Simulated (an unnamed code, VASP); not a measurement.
# One calculation of Cr, two programs

Contents of INCAR:

```
PREC = Accurate
ENCUT = 600
EDIFF = 1E-7
ISMEAR = 0
SIGMA = 0.1
LREAL = F
LASPH = T
NELM = 80
ALGO = Normal
ISIF = 3
LWAVE = F
LCHARG = F
GGA = PE
IBRION = 2
NSW = 90
EDIFFG = -0.04
```

KPOINTS

```
Automatic mesh
0
Gamma
  9 9 2
```

POSCAR

```
Cr
1.0
    2.6071718112      0.0000000000      0.0000000000
   -1.3035859056      2.2578770205      0.0000000000
    0.0000000000      0.0000000000      8.2427905845
Cr
4
Direct
    0.3333333333      0.6666666667      0.3778532147
    0.6666666667      0.3333333333      0.8778532147
    0.6666666667      0.3333333333      0.6221467853
    0.3333333333      0.6666666667      0.1221467853
```

Input for the unnamed code:

```yaml
crystal:
  lattice:
    - [2.6071718112, 0.0, 0.0]
    - [-1.3035859056, 2.2578770205, 0.0]
    - [0.0, 0.0, 8.2427905845]
  atoms:
    - { symbol: Cr, position: [0.3333333333, 0.6666666667, 0.3778532147] }
    - { symbol: Cr, position: [0.6666666667, 0.3333333333, 0.8778532147] }
    - { symbol: Cr, position: [0.6666666667, 0.3333333333, 0.6221467853] }
    - { symbol: Cr, position: [0.3333333333, 0.6666666667, 0.1221467853] }
basis:
  ecutwfc: 420
kpoints:
  mp_grid: { grid: [9, 9, 2] }
hamiltonian:
  xc: pbe
scf:
  occupations: { method: gaussian, width: 0.1 }
  lower_state_search: "off"
output:
  forces: true
  stress: true
  eigenvalues: true
relax:
  adjacent_minimum: "off"
  f_tol: 0.04
  max_steps: 70
  cell: { stress_tol: 0.4 }
```

Alike in both runs: task relaxation of cell and atoms; functional PBE; k mesh 9 × 9 × 2; occupations gaussian, width 0.1 eV; no spin polarisation.

```csv
,VASP,unnamed code
version,VASP 6.6.1,unnamed code
potentials or method,"VASP PAW PBE potentials, release 64 (Cr_pv), cutoff 600 eV","scalar-relativistic, plane waves, PAW"
valence electrons in the cell,48,56
```

```tsv
	VASP	unnamed code	unnamed code less VASP
gap on the k mesh at the Fermi level, each at its own relaxed structure (eV)	none	none	-
relaxed volume (Å³/atom)	12.16	12.15	-0.011
relaxed length of the cell vector where the two differ most in proportion (Å)	8.265	8.221	-0.0443
```

A gap of «none» marks a metal or a gap that the smearing closes. VASP's potentials hold 48 valence electrons a cell and the unnamed code's 56, so a difference there can come from the potentials and not from the codes.

The k mesh is coarse, so the values compare programs but aren't converged. Noted on VASP's run: too few bands were computed for a metal, which may touch its energy and stress.

Refining the calculation:

There is a warning in the output of the VASP run above:

```
Your highest band is occupied at some k-points! Unless you are
performing a calculation for an insulator or semiconductor, without
unoccupied bands, you have included TOO FEW BANDS!! Please increase
the parameter NBANDS in file INCAR to ensure that the highest band
is unoccupied at all k-points. It is always recommended to include
a few unoccupied bands to accelerate the convergence of
molecular-dynamics runs (even for insulators or semiconductors),
since the presence of unoccupied bands improves wavefunction
prediction and helps to suppress 'band-crossings'.
```

With 28 bands the highest one wasn't always empty. A run without an empty band can't tell whether further states should be occupied, and if they should, its results are off.

The run was repeated with this line in the INCAR, and nothing else changed:

```
NBANDS = 40
```

The warning no longer appears.

|  | first run | second run |
| --- | --- | --- |
| relaxed volume per atom (Å³) | 12.16 | 12.16 |
| relaxed length of the third cell vector (Å) | 8.265 | 8.265 |

Here the values hardly move, which could only be known by checking.

Both runs used VASP 6.6.1, the later one in a build with local bug fixes.
